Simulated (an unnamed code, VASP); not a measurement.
# Cross-check of PtSe2 between VASP and the unnamed code

One calculation is typed for both programs; each brings its own data sets. How far apart do they land? The cell is taken from a series of runs on this material, whose earlier steps may have relaxed, scaled, displaced or heated it; both programs get it as it stands.

Main program and level: unnamed code; plane waves, with VASP 6.6.1 beside it; PBE.

## 1. The starting structure

The cell holds 3 atoms: 1 Pt and 2 Se. Its edges and angles: a = 3.745 Å, b = 3.663 Å, c = 30.460 Å, α = 90.0°, β = 90.0°, γ = 120.7°. Vacuum lies along c.

## 2. VASP: zone-centre phonons, PBE

Second derivatives magnify differences that forces hide, and they need a tight electronic threshold.

Lines of VASP's logs that name or quote its potential files are left out.

The input, INCAR:

```
SYSTEM = PtSe2
PREC = Accurate
ENCUT = 500
EDIFF = 1E-08
NELM = 120
ISMEAR = 1
SIGMA = 0.2
LREAL = .FALSE.
ALGO = Normal
GGA = PE
NBANDS = 17
LASPH = .TRUE.
LORBIT = 11
LWAVE = .FALSE.
LCHARG = .FALSE.
ISIF = 2
LDIPOL = .TRUE.
IDIPOL = 3
DIPOL = 0.5 0.5 0.328
LVHAR = .TRUE.
IBRION = 8
GGA_COMPAT = .FALSE.
NELMDL = -8
KPAR = 2
```

The input, POSCAR:

```
PtSe2
1.0
    3.7447218443      0.0000000000      0.0000000000
   -1.8723609221      3.1485672303      0.0000000000
    0.0000000000      0.0000000000     30.4600000000
Pt Se
1 2
Direct
    0.3279079153      0.6558158307      0.3282994091
    0.6693793756      0.3387587514      0.3755692645
    0.6693793756      0.3387587514      0.2810295537
```

The input, KPOINTS:

```
Automatic mesh
0
Gamma
15 15 1
0 0 0
```

The projector-augmented-wave data sets are Pt and Se (PBE family, release 64).

On the command line:

```
$ mpirun -np 2 vasp_std
```

Numbers of over 12 decimals in the logs are rounded to 6 here.

The log of the run:

```text
[banner, memory and clock lines left out]
running    2 mpi-ranks, on    1 nodes
 distrk:  each k-point on    1 cores,    2 groups
 distr:  one band on    1 cores,    1 groups

 POSCAR found type information on POSCAR PtSe
 POSCAR found :  2 types and       3 ions
 LDA part: xc-table for (Slater+PW92), standard interpolation
 POSCAR, INCAR and KPOINTS ok, starting setup
 FFT: planning ... GRIDC
 FFT: planning ... GRID_SOFT
 FFT: planning ... GRID
 WAVECAR not read
 entering main loop
       N       E                     dE             d eps       ncg     rms          rms(c)
DAV:   1     0.170121343089E+03    0.17012E+03   -0.65840E+03  2176   0.871E+02
DAV:   2     0.622060994430E+01   -0.16390E+03   -0.15579E+03  3713   0.154E+02
DAV:   3    -0.131335406164E+02   -0.19354E+02   -0.19128E+02  2707   0.674E+01
DAV:   4    -0.134677010111E+02   -0.33416E+00   -0.33305E+00  2838   0.105E+01
DAV:   5    -0.134732758905E+02   -0.55749E-02   -0.55737E-02  3084   0.130E+00
DAV:   6    -0.134734124002E+02   -0.13651E-03   -0.13651E-03  2987   0.182E-01
DAV:   7    -0.134734170989E+02   -0.46987E-05   -0.46984E-05  3317   0.272E-02
DAV:   8    -0.134734171820E+02   -0.83139E-07   -0.83231E-07  3097   0.287E-03    0.122E+01
DAV:   9    -0.131582327881E+02    0.31518E+00   -0.47523E+00  2936   0.159E+01    0.822E+00
DAV:  10    -0.130389062646E+02    0.11933E+00   -0.19123E+00  2663   0.127E+01    0.350E+00
DAV:  11    -0.129229837519E+02    0.11592E+00   -0.36310E-01  2677   0.492E+00    0.387E-01
DAV:  12    -0.129225685635E+02    0.41519E-03   -0.24551E-02  2836   0.107E+00    0.203E-01
DAV:  13    -0.129224946667E+02    0.73897E-04   -0.98362E-04  2897   0.214E-01    0.102E-01
DAV:  14    -0.129224612794E+02    0.33387E-04   -0.92627E-05  2878   0.615E-02    0.358E-02
[...]
DAV:  23    -0.129225653614E+02   -0.15557E-05   -0.31875E-08  2193   0.611E-04    0.255E-04
DAV:  24    -0.129225659127E+02   -0.55130E-06   -0.11833E-08  2264   0.323E-04    0.172E-04
DAV:  25    -0.129225661834E+02   -0.27071E-06   -0.28512E-09  2278   0.155E-04    0.479E-05
DAV:  26    -0.129225663632E+02   -0.17975E-06   -0.58878E-10  2261   0.100E-04    0.245E-05
DAV:  27    -0.129225664807E+02   -0.11752E-06   -0.14994E-10  2232   0.739E-05    0.188E-05
DAV:  28    -0.129225665116E+02   -0.30945E-07    0.74477E-10  2272   0.454E-05    0.241E-05
DAV:  29    -0.129225665262E+02   -0.14516E-07    0.78467E-10  1804   0.237E-05    0.823E-06
DAV:  30    -0.129225665287E+02   -0.25564E-08    0.85187E-10  2245   0.188E-05
   1 F= -.12922567E+02 E0= -.12921934E+02  d E =-.189614E-02
 Linear response reoptimize wavefunctions to high precision
DAV:   1    -0.129225665302E+02   -0.15284E-08    0.86405E-10  1897   0.727E-06
DAV:   2    -0.129225665302E+02    0.54570E-11    0.86450E-10  2234   0.177E-06
 Linear response DOF=           6
 Linear response progress:
  Degree of freedom:   1/  6
       N       E                     dE             d eps       ncg     rms          rms(c)
RMM:   1    -0.258260045418E+00   -0.25826E+00   -0.27820E-01  7004   0.326E+00
RMM:   2    -0.252656506996E+00    0.56035E-02   -0.71640E-03  5969   0.486E-01    0.183E-01
RMM:   3    -0.252735300276E+00   -0.78793E-04   -0.31425E-04  5844   0.106E-01    0.112E-01
RMM:   4    -0.253378231671E+00   -0.64293E-03   -0.46277E-04  6191   0.121E-01    0.212E-02
RMM:   5    -0.253338991967E+00    0.39240E-04   -0.25947E-05  6133   0.313E-02    0.849E-03
RMM:   6    -0.253329367330E+00    0.96246E-05   -0.47763E-06  6433   0.119E-02    0.169E-03
RMM:   7    -0.253320259159E+00    0.91082E-05   -0.62892E-07  6556   0.440E-03    0.883E-04
RMM:   8    -0.253312898626E+00    0.73605E-05   -0.16977E-07  6779   0.137E-03    0.487E-04
RMM:   9    -0.253309861254E+00    0.30374E-05   -0.75972E-08  6612   0.770E-04    0.116E-04
RMM:  10    -0.253308748534E+00    0.11127E-05    0.12395E-07  6806   0.266E-04    0.265E-05
RMM:  11    -0.253308963084E+00   -0.21455E-06   -0.55259E-08  7116   0.945E-05    0.249E-05
RMM:  12    -0.253309314174E+00   -0.35109E-06    0.15509E-08  6705   0.516E-05    0.354E-06
RMM:  13    -0.253309394559E+00   -0.80385E-07    0.25447E-08  7054   0.264E-05    0.334E-06
RMM:  14    -0.253309352612E+00    0.41947E-07    0.36833E-09  6733   0.173E-05    0.753E-07
RMM:  15    -0.253309354208E+00   -0.15964E-08    0.20822E-09  6389   0.151E-05    0.537E-07
 first order change of Fermi-energy   0.37046E-02
 force on displaced ion       1 direction 1 :  -3.330  -0.086   0.000
 Linear response progress:
  Degree of freedom:   2/  6
       N       E                     dE             d eps       ncg     rms          rms(c)
RMM:   1    -0.257264183126E+00   -0.25726E+00   -0.27553E-01  3952   0.325E+00
RMM:   2    -0.252627888858E+00    0.46363E-02   -0.69707E-03  3382   0.481E-01    0.181E-01
RMM:   3    -0.252648891391E+00   -0.21003E-04   -0.35973E-04  3311   0.112E-01    0.110E-01
RMM:   4    -0.253242648537E+00   -0.59376E-03   -0.53494E-04  3657   0.127E-01    0.230E-02
RMM:   5    -0.253214485138E+00    0.28163E-04   -0.29913E-05  3569   0.338E-02    0.110E-02
RMM:   6    -0.253198952470E+00    0.15533E-04   -0.10011E-05  3731   0.173E-02    0.427E-03
RMM:   7    -0.253197558531E+00    0.13939E-05   -0.82690E-07  3763   0.562E-03    0.978E-04
RMM:   8    -0.253184415129E+00    0.13143E-04   -0.18331E-07  3803   0.223E-03    0.522E-04
[...]
RMM:   6    -0.275428227119E+00   -0.16079E-03   -0.40205E-05  3845   0.283E-02    0.226E-02
RMM:   7    -0.275557943238E+00   -0.12972E-03   -0.13839E-05  3870   0.178E-02    0.508E-03
RMM:   8    -0.275568675050E+00   -0.10732E-04   -0.12383E-06  3837   0.407E-03    0.324E-03
RMM:   9    -0.275619218298E+00   -0.50543E-04   -0.70526E-06  3804   0.822E-03    0.148E-03
RMM:  10    -0.275633337695E+00   -0.14119E-04   -0.76505E-07  3925   0.261E-03    0.907E-04
RMM:  11    -0.275654022066E+00   -0.20684E-04   -0.14919E-06  3889   0.297E-03    0.475E-04
RMM:  12    -0.275659124991E+00   -0.51029E-05    0.36765E-07  4004   0.898E-04    0.303E-04
RMM:  13    -0.275667736155E+00   -0.86112E-05   -0.25927E-06  4046   0.149E-03    0.141E-04
RMM:  14    -0.275666899721E+00    0.83643E-06   -0.74463E-07  4150   0.608E-04    0.974E-05
RMM:  15    -0.275665367346E+00    0.15324E-05   -0.93784E-08  4176   0.462E-04    0.612E-05
RMM:  16    -0.275664352426E+00    0.10149E-05   -0.65588E-07  4137   0.247E-04    0.535E-05
RMM:  17    -0.275662879740E+00    0.14727E-05   -0.82040E-07  4140   0.186E-04    0.221E-05
RMM:  18    -0.275662152533E+00    0.72721E-06   -0.24962E-07  4050   0.782E-05    0.639E-06
RMM:  19    -0.275661839414E+00    0.31312E-06   -0.27528E-07  4020   0.526E-05    0.479E-06
RMM:  20    -0.275661812208E+00    0.27207E-07   -0.99557E-08  3966   0.289E-05    0.114E-06
RMM:  21    -0.275661818476E+00   -0.62680E-08   -0.25336E-08  3568   0.188E-05    0.113E-06
 first order change of Fermi-energy   0.29789E+00
 force on displaced ion       1 direction 3 :   0.000   0.003  -3.183
 Linear response progress:
  Degree of freedom:   4/  6
       N       E                     dE             d eps       ncg     rms          rms(c)
RMM:   1    -0.753522644873E-01   -0.75352E-01    0.55164E-02  9345   0.149E+00
RMM:   2    -0.744083947451E-01    0.94387E-03   -0.24021E-03  5941   0.247E-01    0.993E-02
RMM:   3    -0.743548457426E-01    0.53549E-04   -0.11485E-04  6214   0.570E-02    0.569E-02
RMM:   4    -0.743750341447E-01   -0.20188E-04   -0.37763E-05  6627   0.368E-02    0.865E-03
RMM:   5    -0.743869868712E-01   -0.11953E-04   -0.17959E-06  6919   0.850E-03    0.376E-03
RMM:   6    -0.743872018990E-01   -0.21503E-06   -0.13164E-06  6866   0.340E-03    0.151E-03
RMM:   7    -0.743868076808E-01    0.39422E-06   -0.15968E-08  6816   0.157E-03    0.446E-04
RMM:   8    -0.743865440360E-01    0.26364E-06   -0.17849E-08  6953   0.575E-04    0.169E-04
RMM:   9    -0.743865469948E-01   -0.29587E-08   -0.68401E-08  6945   0.230E-04    0.608E-05
 first order change of Fermi-energy  -0.16750E-02
 force on displaced ion       2 direction 1 :  -2.382  -0.027   0.012
 Linear response progress:
  Degree of freedom:   5/  6
       N       E                     dE             d eps       ncg     rms          rms(c)
RMM:   1    -0.747112483943E-01   -0.74711E-01    0.49278E-02  5197   0.148E+00
RMM:   2    -0.736942236494E-01    0.10170E-02   -0.23253E-03  3373   0.242E-01    0.915E-02
RMM:   3    -0.736316901041E-01    0.62534E-04   -0.10710E-04  3769   0.547E-02    0.531E-02
RMM:   4    -0.736595041879E-01   -0.27814E-04   -0.86047E-05  3893   0.406E-02    0.318E-02
RMM:   5    -0.736212327628E-01    0.38271E-04   -0.35163E-05  3881   0.238E-02    0.582E-03
RMM:   6    -0.736304051859E-01   -0.91724E-05   -0.25577E-06  3854   0.633E-03    0.169E-03
RMM:   7    -0.736307455928E-01   -0.34041E-06   -0.19234E-07  3926   0.225E-03    0.759E-04
RMM:   8    -0.736304404334E-01    0.30516E-06   -0.84984E-08  3868   0.854E-04    0.361E-04
RMM:   9    -0.736297057671E-01    0.73467E-06   -0.26194E-08  3883   0.455E-04    0.830E-05
RMM:  10    -0.736296659674E-01    0.39800E-07   -0.13078E-09  3951   0.125E-04    0.406E-05
RMM:  11    -0.736296809252E-01   -0.14958E-07   -0.19851E-08  3911   0.914E-05    0.200E-05
RMM:  12    -0.736296963758E-01   -0.15451E-07   -0.33135E-08  3895   0.627E-05    0.115E-05
RMM:  13    -0.736297048706E-01   -0.84948E-08   -0.29165E-08  3975   0.624E-05    0.682E-06
 first order change of Fermi-energy  -0.54020E-01
 force on displaced ion       2 direction 2 :  -0.000  -2.365   0.221
 Linear response progress:
  Degree of freedom:   6/  6
       N       E                     dE             d eps       ncg     rms          rms(c)
RMM:   1    -0.115868197962E+00   -0.11587E+00    0.88781E-02  5904   0.158E+00
RMM:   2    -0.112195667510E+00    0.36725E-02   -0.44332E-03  3777   0.417E-01    0.322E-01
RMM:   3    -0.116275018904E+00   -0.40794E-02   -0.24219E-02  4072   0.526E-01    0.449E-01
RMM:   4    -0.106766914301E+00    0.95081E-02   -0.57067E-03  3912   0.286E-01    0.106E-01
RMM:   5    -0.106691949259E+00    0.74965E-04   -0.34840E-04  3838   0.836E-02    0.265E-02
RMM:   6    -0.106789262567E+00   -0.97313E-04   -0.20011E-05  3869   0.224E-02    0.122E-02
RMM:   7    -0.106866114110E+00   -0.76852E-04   -0.51914E-06  3814   0.139E-02    0.693E-03
RMM:   8    -0.106931056196E+00   -0.64942E-04   -0.18893E-06  3916   0.582E-03    0.217E-03
RMM:   9    -0.106966536546E+00   -0.35480E-04   -0.72477E-07  3850   0.287E-03    0.124E-03
RMM:  10    -0.107018706039E+00   -0.52169E-04   -0.19043E-06  3850   0.369E-03    0.597E-04
RMM:  11    -0.107038908988E+00   -0.20203E-04   -0.38609E-07  3810   0.157E-03    0.265E-04
RMM:  12    -0.107047063702E+00   -0.81547E-05   -0.15401E-07  4011   0.852E-04    0.181E-04
RMM:  13    -0.107050011553E+00   -0.29479E-05   -0.53585E-07  4091   0.847E-04    0.876E-05
RMM:  14    -0.107050558511E+00   -0.54696E-06   -0.22224E-07  4152   0.387E-04    0.599E-05
[...]
RMM:  18    -0.107047490923E+00    0.51941E-06   -0.61074E-09  4084   0.600E-05    0.428E-06
RMM:  19    -0.107047352053E+00    0.13887E-06    0.60569E-08  3937   0.327E-05    0.294E-06
RMM:  20    -0.107047341487E+00    0.10565E-07    0.48342E-08  3666   0.205E-05    0.118E-06
RMM:  21    -0.107047377820E+00   -0.36332E-07    0.36140E-08  3583   0.172E-05    0.798E-07
RMM:  22    -0.107047422677E+00   -0.44858E-07    0.27098E-08  3573   0.147E-05    0.692E-07
RMM:  23    -0.107047483318E+00   -0.60641E-07    0.27792E-08  3514   0.140E-05    0.400E-07
RMM:  24    -0.107047509305E+00   -0.25987E-07    0.29947E-08  3308   0.135E-05    0.211E-07
RMM:  25    -0.107047524350E+00   -0.15045E-07    0.30848E-08  3268   0.134E-05    0.707E-08
 first order change of Fermi-energy  -0.83030E+00
 force on displaced ion       2 direction 3 :   0.000   0.171  -6.998
 Linear response finished
```

OUTCAR, selected parts (step 2):

```text
ion  position               nearest neighbor table
   1  0.328  0.656  0.328-   3 2.56   2 2.56   3 2.56   2 2.56   3 2.59   2 2.59
   2  0.669  0.339  0.376-   1 2.56   1 2.56   1 2.59
   3  0.669  0.339  0.281-   1 2.56   1 2.56   1 2.59

  LATTYP: Found a base centered orthorhombic cell.
 ALAT       =     3.7447218443
 B/A-ratio  =     1.6816027258
 C/A-ratio  =     8.1341155008

 Subroutine GETGRP returns: Found  4 space group operations
 (whereof  2 operations were pure point group operations)

The static configuration has the point symmetry C_1h.
 The point group associated with its full space group is C_2v.

 Found     64 irreducible k-points:

   k-points           NKPTS =     64   k-points in BZ     NKDIM =     64   number of bands    NBANDS=     17

   dimension x,y,z NGX =    28 NGY =   28 NGZ =  224
   dimension x,y,z NGXF=    56 NGYF=   56 NGZF=  448

   ENCUT  =  500.0 eV  36.75 Ry    6.06 a.u.   6.83  6.68 55.54*2*pi/ulx,y,z

   NELECT =      22.0000    total number of electrons

 k-points in reciprocal lattice and weights: Automatic mesh
   0.00000000  0.00000000  0.00000000       0.004
   0.06666667  0.00000000  0.00000000       0.018
   0.13333333  0.00000000  0.00000000       0.018
   0.20000000  0.00000000  0.00000000       0.018
   0.26666667  0.00000000  0.00000000       0.018
   0.33333333  0.00000000  0.00000000       0.018
   0.40000000  0.00000000  0.00000000       0.018
   0.46666667  0.00000000  0.00000000       0.018
   0.00000000  0.06666667  0.00000000       0.009
[...]
0.00000000  0.46666667  0.00000000       0.009
   0.06666667  0.46666667  0.00000000       0.009

 dipolmoment           0.000000      0.000000     -0.000000 electrons x Angstroem

 average (electrostatic) potential at core
       1 -77.3244       2 -62.1489       3 -62.1489

  Total       -0.7788144     -0.3254982     -0.0124885     -0.0000000      0.0000000      0.0000000
  in kB       -3.4744185     -1.4521009     -0.0557134     -0.0000000      0.0000000      0.0000000
  external PRESSURE =      -1.6607443 kB  Pullay stress =       0.0000000 kB

  energy-cutoff  :      500.00
  volume of cell :      359.14
      direct lattice vectors                 reciprocal lattice vectors
     3.744721844  0.000000000  0.000000000     0.267042531  0.158802390  0.000000000
    -1.872360922  3.148567230  0.000000000     0.000000000  0.317604779  0.000000000
     0.000000000  0.000000000 30.460000000     0.000000000  0.000000000  0.032829941

 POSITION                                       TOTAL-FORCE (eV/Angst)
 -----------------------------------------------------------------------------------
     -0.00000      2.06488     10.00000         0.000000      0.000902      0.000000
      1.87236      1.06660     11.43984        -0.000000     -0.000451      0.000160
      1.87236      1.06660      8.56016        -0.000000     -0.000451     -0.000160
 -----------------------------------------------------------------------------------
    total drift:                                0.000000     -0.000024     -0.000008

 Eigenvectors and eigenvalues of the dynamical matrix
 ----------------------------------------------------

   1 f  =    5.732993 THz    36.021456 2PiTHz  191.232054 cm-1    23.709742 meV
             X         Y         Z           dx          dy          dz
     -0.000000  2.064880 10.000000     0.000000    0.013961   -0.000000
      1.872361  1.066605 11.439840    -0.000000   -0.010858   -0.706954
      1.872361  1.066605  8.560160    -0.000000   -0.010858    0.706954

   2 f  =    3.949929 THz    24.818139 2PiTHz  131.755464 cm-1    16.335588 meV
             X         Y         Z           dx          dy          dz
     -0.000000  2.064880 10.000000     0.000000   -0.000000    0.517918
      1.872361  1.066605 11.439840     0.000000    0.224471   -0.561688
      1.872361  1.066605  8.560160    -0.000000   -0.224471   -0.561688

   3 f  =    3.181372 THz    19.989153 2PiTHz  106.119163 cm-1    13.157093 meV
             X         Y         Z           dx          dy          dz
     -0.000000  2.064880 10.000000     0.000000    0.669043    0.000000
      1.872361  1.066605 11.439840    -0.000000   -0.525334    0.014675
      1.872361  1.066605  8.560160    -0.000000   -0.525334   -0.014675

   4 f  =    3.100471 THz    19.480834 2PiTHz  103.420581 cm-1    12.822512 meV
             X         Y         Z           dx          dy          dz
     -0.000000  2.064880 10.000000     0.000000    0.000000   -0.000000
      1.872361  1.066605 11.439840     0.707107    0.000000    0.000000
      1.872361  1.066605  8.560160    -0.707107   -0.000000    0.000000

   5 f  =    3.049799 THz    19.162453 2PiTHz  101.730346 cm-1    12.612950 meV
             X         Y         Z           dx          dy          dz
     -0.000000  2.064880 10.000000    -0.669677    0.000000   -0.000000
      1.872361  1.066605 11.439840     0.525135   -0.000000    0.000000
      1.872361  1.066605  8.560160     0.525135   -0.000000   -0.000000

   6 f  =    2.888671 THz    18.150055 2PiTHz   96.355690 cm-1    11.946578 meV
             X         Y         Z           dx          dy          dz
     -0.000000  2.064880 10.000000     0.000000   -0.000000   -0.122019
      1.872361  1.066605 11.439840    -0.000000    0.669286    0.211216
      1.872361  1.066605  8.560160     0.000000   -0.669286    0.211216

   7 f/i=    0.001555 THz     0.009769 2PiTHz    0.051862 cm-1     0.006430 meV
             X         Y         Z           dx          dy          dz
     -0.000000  2.064880 10.000000    -0.000000   -0.743092    0.000000
      1.872361  1.066605 11.439840    -0.000000   -0.473188   -0.000070
      1.872361  1.066605  8.560160    -0.000000   -0.473188    0.000070

   8 f/i=    0.003377 THz     0.021219 2PiTHz    0.112649 cm-1     0.013967 meV
             X         Y         Z           dx          dy          dz
     -0.000000  2.064880 10.000000     0.742653   -0.000000   -0.000000
      1.872361  1.066605 11.439840     0.473533   -0.000000   -0.000000
      1.872361  1.066605  8.560160     0.473533   -0.000000    0.000000

   9 f/i=    0.669385 THz     4.205868 2PiTHz   22.328269 cm-1     2.768351 meV
             X         Y         Z           dx          dy          dz
     -0.000000  2.064880 10.000000     0.000000    0.000000    0.846683
      1.872361  1.066605 11.439840    -0.000000   -0.040856    0.374025
      1.872361  1.066605  8.560160     0.000000    0.040856    0.374025

 ELASTIC MODULI CONTR FROM IONIC RELAXATION (kBar)
 Direction    XX          YY          ZZ          XY          YZ          ZX
 --------------------------------------------------------------------------------
 XX        -178.8568    -95.9451   -171.3511     -0.0000     -0.0000      0.0000
 YY         -95.9451   -144.7360   -158.4827     -0.0000     -0.0000      0.0000
 ZZ        -171.3511   -158.4827   -211.6662     -0.0000     -0.0000      0.0000
 XY          -0.0000     -0.0000     -0.0000    -57.1800     -0.0000     -0.0000
 YZ          -0.0000     -0.0000     -0.0000     -0.0000    -51.2982     -0.0000
 ZX           0.0000      0.0000      0.0000      0.0000     -0.0000    -53.9700
 --------------------------------------------------------------------------------

 vacuum level on the upper side and lower side of the slab         1.873         1.873
```

Energies printed during the response cycles are not total energies of the cell.

## Correction: the dipole correction in a response run

The input of VASP's phonon run in step 2 combines linear response (IBRION = 8) with the dipole correction (LDIPOL). VASP doesn't warn of that, but in this version the combination can spoil the modes that move atoms along the normal. The modes show it: a free slab can be moved in any direction at no cost, so three of them must be zero, yet only two lie within 10 cm⁻¹ of zero.

The rerun leaves the dipole correction out. Changes to INCAR:

```diff
-LDIPOL = .TRUE.
-IDIPOL = 3
-DIPOL = 0.5 0.5 0.328
-LVHAR = .TRUE.
-KPAR = 2
+KPAR = 8
```

KPAR shares the k points among the ranks. The runs of the test:

| run | LDIPOL |
| --- | --- |
| first run | on |
| rerun | off |
| finite displacements | on |

The modes in cm⁻¹, with imaginary ones negative and each column sorted, so that a row need not be the same vibration throughout:

| no. | first run | rerun | finite displacements |
| --- | --- | --- | --- |
| 1 | -22.3 | -0.1 | -0.2 |
| 2 | -0.1 | -0.1 | 0.0 |
| 3 | -0.1 | -0.1 | 0.0 |
| 4 | 96.4 | 94.8 | 94.6 |
| 5 | 101.7 | 101.7 | 101.8 |
| 6 | 103.4 | 103.4 | 102.8 |
| 7 | 106.1 | 106.1 | 106.1 |
| 8 | 131.8 | 126.6 | 126.1 |
| 9 | 191.2 | 190.8 | 190.8 |

Finite displacements (IBRION = 6) are an independent check, and do work with the dipole correction. Row by row, the rerun and that check differ by at most 0.7 cm⁻¹. Differences are taken before rounding. The first run was on 2 MPI ranks of Intel Xeon Platinum 8488C (Sapphire Rapids), shared host. The new runs used another build of VASP 6.6.1, on 8 MPI ranks of AMD EPYC (Zen 3) in a virtual machine, shared host.

Row by row, the first run and the rerun differ most at no. 1 (-22.3 against -0.1 cm⁻¹) and no. 8 (131.8 against 126.6 cm⁻¹). These values supersede the first ones. Other numbers and conclusions above still rest on the first settings, and may be off too.

(Part 1 of 2 ends here.)

[Lines on the potential files, build, host, timing and source positions are cut from VASP's logs without a mark.]

[Logs are printed without paths, hosts, clocks, repeated set-up lines and the standing remarks that a program may print on its own settings, such as how far it seeks lower states.]

[Hosts, paths, dates, database ids (printed as entryN), source tags and the programs' standing remarks are cut or masked in the printed files.]

[VASP runs that did not converge can be left out without a line of their own.]
